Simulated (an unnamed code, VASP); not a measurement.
# Ge in two plane-wave programs, part 2 of 2

Wanted: the spread between two codes on one cell, functional and k mesh. Of the first pair: The structure shown is the start of the unnamed-code relaxation below; VASP solves that cell, so the two are compared at the walk's first step.

VASP 6.6.1 and the unnamed code.

So far. Step 3 (VASP: single point, PBE, start cell, pair 1): The run ends at a pressure of -0.08 GPa, with forces up to 0.014 eV/Å. Step 6 (VASP: single point, PBE, relaxed cell, pair 2): The run ends at a pressure of -0.05 GPa, with forces up to 2.5e-4 eV/Å.

### 8. The unnamed code: zone-centre phonons, PBE

Level of this step: the unnamed code beside VASP: Kohn-Sham DFT, plane waves, PBE (unnamed code).

Second derivatives magnify differences that forces hide, and they need a tight electronic threshold.

The cell is taken from a series of runs on this material, whose earlier steps may have relaxed, scaled, displaced or heated it; both programs get it as it stands.

File input.yaml:

```yaml
crystal:
  lattice:
    - [3.9222008817, 0.0, 0.0]
    - [-1.9611004409, 3.3967256023, 0.0]
    - [0.0, 0.0, 25.16]
  atoms:
    - { symbol: Ge, position: [0.3333333333, 0.6666666667, 0.4118935619] }
    - { symbol: Ge, position: [0.6666666667, 0.3333333333, 0.3830189977] }
  periodic: [true, true, false]
kpoints:
  mp_grid: { grid: [12, 12, 1] }
hamiltonian:
  xc: pbe
  pseudopotentials: { kind: paw, paw: { folder: soft_1 } }
scf:
  occupations: { method: methfessel_paxton, width: 0.2 }
output:
  eigenvalues: true
phonons:
  method: dfpt
```

Command:

```console
> dft run input.yaml --threads 4 --pin off --max-ram 16384MiB --backend cpu --events-out ev --progress --plain --runs-dir out
```

Numbers of over 12 decimals in the logs are rounded to 6 here.

Log:

```text
[...]
ASR residual: 6.544e-5 → 0.000e0 eV/Å²; symmetrization residual: 1.062e-5 eV/Å²
  The last average, over the group as it would stand without the narrowing to the FFT grids, took up to 1.776e-15 eV/Å² of the zone centre's force constants
  ASR residual per site (eV/Å²): 6.54e-5 6.41e-5
  Γ frequencies (cm⁻¹): 0.00 0.00 0.00 174.32 303.35 303.35
  non-analytic LO–TO correction: not included (Born effective charges unavailable; polar crystals: no LO–TO splitting at Γ)
[key lines of the parts left out:]
SCF converged after 9 iterations
Free energy (F): -8588.969418 eV
Fermi energy:    -4.452589 eV
```

It took 33 s on 4 threads of Arm Neoverse V2, shared host; peak memory 1.2 GiB.

### 9. VASP: zone-centre phonons, PBE

The same cell, functional, mesh and smearing now go to VASP, with its own data sets.

File INCAR:

```
SYSTEM = Ge
PREC = Accurate
ENCUT = 500
EDIFF = 1E-08
NELM = 120
ISMEAR = 1
SIGMA = 0.2
LREAL = .FALSE.
ALGO = Normal
GGA = PE
NBANDS = 20
LORBIT = 11
LWAVE = .FALSE.
LCHARG = .FALSE.
ISIF = 2
LDIPOL = .TRUE.
IDIPOL = 3
DIPOL = 0.5 0.5 0.397
LVHAR = .TRUE.
IBRION = 8
LASPH = .TRUE.
GGA_COMPAT = .FALSE.
NELMDL = -8
KPAR = 2
```

File POSCAR:

```
Ge
1.0
    3.9222008817      0.0000000000      0.0000000000
   -1.9611004409      3.3967256023      0.0000000000
    0.0000000000      0.0000000000     25.1600000000
Ge
2
Direct
    0.3333333333      0.6666666667      0.4118935619
    0.6666666667      0.3333333333      0.3830189977
```

File KPOINTS:

```
Automatic mesh
0
Gamma
12 12 1
0 0 0
```

The projector-augmented-wave data sets are Ge_d (PBE family, release 64).

Command:

```console
> mpirun -np 2 vasp_std
```

Log:

```text
[... set-up lines as in an earlier step ...]
 entering main loop
       N       E                     dE             d eps       ncg     rms          rms(c)
DAV:   1     0.157240777899E+03    0.15724E+03   -0.14014E+04   912   0.143E+03
DAV:   2     0.843225147981E+01   -0.14881E+03   -0.14538E+03  1036   0.274E+02
DAV:   3    -0.752059507522E+01   -0.15953E+02   -0.15900E+02   972   0.114E+02
DAV:   4    -0.820943424757E+01   -0.68884E+00   -0.68825E+00   988   0.270E+01
[...]
DAV:  25    -0.802432577781E+01   -0.92625E-07   -0.35672E-10   676   0.201E-04    0.142E-05
DAV:  26    -0.802432579229E+01   -0.14485E-07    0.47160E-10   716   0.192E-04    0.992E-06
DAV:  27    -0.802432579476E+01   -0.24693E-08    0.63453E-10   640   0.968E-05
   1 F= -.80243258E+01 E0= -.80240881E+01  d E =-.713119E-03
 Linear response reoptimize wavefunctions to high precision
DAV:   1    -0.802432579592E+01   -0.11605E-08    0.67506E-10   676   0.589E-05
DAV:   2    -0.802432579595E+01   -0.23647E-10    0.69926E-10   612   0.389E-05
 Linear response DOF=           2
 Linear response progress:
[...]
RMM:  15    -0.194371749249E+00    0.18106E-08   -0.14119E-07  6208   0.658E-05    0.221E-06
RMM:  16    -0.194371765633E+00   -0.16384E-07   -0.92662E-08  6251   0.610E-05    0.168E-07
RMM:  17    -0.194371765569E+00    0.64228E-10   -0.70685E-08  6218   0.573E-05    0.912E-08
 first order change of Fermi-energy  -0.29533E-04
 force on displaced ion       1 direction 1 : -12.342  -0.006  -0.000
 Linear response progress:
  Degree of freedom:   2/  2
       N       E                     dE             d eps       ncg     rms          rms(c)
RMM:   1    -0.207619399817E+00   -0.20762E+00    0.88543E+00   764   0.530E+01
RMM:   2    -0.202272705985E+00    0.53467E-02   -0.61629E-02  1261   0.510E+00    0.272E-01
RMM:   3    -0.197657703272E+00    0.46150E-02   -0.19894E-02  1264   0.158E+00    0.734E-02
RMM:   4    -0.198372966516E+00   -0.71526E-03   -0.43389E-03  1381   0.612E-01    0.513E-02
[...]
RMM:  21    -0.198971309743E+00   -0.39985E-07   -0.16796E-09  1555   0.740E-05    0.845E-07
RMM:  22    -0.198971328311E+00   -0.18568E-07   -0.26112E-09  1544   0.566E-05    0.294E-07
RMM:  23    -0.198971333423E+00   -0.51116E-08    0.11342E-09  1510   0.536E-05    0.246E-07
 first order change of Fermi-energy   0.35029E-01
 force on displaced ion       1 direction 3 :  -0.000   0.000  -4.160
 Linear response finished
```

OUTCAR, selected parts (step 9):

```text
  Total        1.7939806      1.7939806     -0.0337814     -0.0000000      0.0000000      0.0000000
  in kB        8.5748667      8.5748667     -0.1614685     -0.0000000      0.0000000      0.0000000
  external PRESSURE =       5.6627550 kB  Pullay stress =       0.0000000 kB

 POSITION                                       TOTAL-FORCE (eV/Angst)
 -----------------------------------------------------------------------------------
     -0.00000      2.26448     10.36324        -0.000000      0.000000     -0.002114
      1.96110      1.13224      9.63676         0.000000      0.000000      0.002114
 -----------------------------------------------------------------------------------
    total drift:                               -0.000000     -0.000001      0.000601

[... 1 part as in an earlier step ...]

[... 1 further part left out ...]
```

Energies printed during the response cycles are not total energies of the cell.

### 10. Comparison

What differs besides the data sets and the points named for the pairs above, as far as they apply: the cutoff is 420 eV in the unnamed code and 500 eV in VASP. Total energies have different zeros and are not compared.

The two programs side by side:

```csv
quantity,unnamed code,VASP,difference
optical mode 1 (cm⁻¹),174.3,176.5,-1.25 %
optical mode 2 to 3 (cm⁻¹),303.4,304.0,-0.23 %
```

Modes are paired by rising frequency, not by their patterns, so a pair may set unlike modes beside each other; they are those without the splitting of longitudinal modes. Where the cell holds vacuum, a pressure given here is an average over it and none of the material.

### 11. What came out

```yaml
r_m_s_force_difference_single_point_pbe_start_cell_pair_1: 0.54 meV/Å
r_m_s_force_difference_single_point_pbe_relaxed_cell_pair_2: 0.5 meV/Å
r_m_s_difference_of_the_optical_zone_centre_modes_each_program_s_sorted_by_frequency_zone_centre_phonons_pbe: 1.4 cm⁻¹
difference_in_optical_mode_1_zone_centre_phonons_pbe: -1.2 %
```

In words: The r.m.s. force difference is 0.54 meV/Å (single point, PBE, start cell, pair 1), within the 12 meV/Å picked in this series as the mark of a large difference. Among the rows given in per cent, the largest difference of the zone-centre phonons, PBE pair is in optical mode 1, -1.2 %. Such differences can come from data sets, numerical settings and the points named under the comparisons, not from the functional's error against experiment.

### A check: the dipole correction in a response run

The input of VASP's phonon run in step 9 combines linear response (IBRION = 8) with the dipole correction (LDIPOL). VASP doesn't warn of that, but in this version the combination can spoil the modes that move atoms along the normal.

The rerun leaves the dipole correction out. Changes to INCAR:

```diff
-LDIPOL = .TRUE.
-IDIPOL = 3
-DIPOL = 0.5 0.5 0.397
-LVHAR = .TRUE.
-KPAR = 2
+KPAR = 4
```

KPAR shares the k points among the ranks. Before and after:

| run | LDIPOL |
| --- | --- |
| first run | on |
| rerun | off |
| finite displacements | on |

The modes in cm⁻¹, with imaginary ones negative and each column sorted, so that a row need not be the same vibration throughout:

| no. | first run | rerun | finite displacements | unnamed code, unchanged |
| --- | --- | --- | --- | --- |
| 1 | 0.0 | 0.0 | 0.0 | 0.0 |
| 2 | 0.0 | 0.0 | 0.0 | 0.0 |
| 3 | 0.0 | 0.0 | 0.0 | 0.0 |
| 4 | 176.5 | 175.7 | 174.7 | 174.3 |
| 5 | 304.0 | 304.1 | 303.5 | 303.4 |
| 6 | 304.0 | 304.1 | 303.5 | 303.4 |

Finite displacements (IBRION = 6) are an independent check, and do work with the dipole correction. Row by row, the rerun and that check differ by at most 1.0 cm⁻¹. The first run was on 2 MPI ranks of Intel Xeon at 2.80GHz (Skylake/Cascade Lake), shared host. The new runs used another build of VASP 6.6.1, on 4 MPI ranks of AMD EPYC (Zen 4) in a virtual machine, shared host.

Row by row, the first run and the rerun differ by at most 0.9 cm⁻¹. Row by row, the rerun and the unnamed code differ by at most 1.4 cm⁻¹. The other numbers above are still those of the first settings.

[Lines on the potential files, build, host, timing and source positions are cut from VASP's logs without a mark.]

[Logs are printed without paths, hosts, clocks, repeated set-up lines and the standing remarks that a program may print on its own settings, such as how far it seeks lower states.]

[Hosts, paths, dates, database ids (printed as entryN), source tags and the programs' standing remarks are cut or masked in the printed files.]

[VASP runs that did not converge can be left out without a line of their own.]
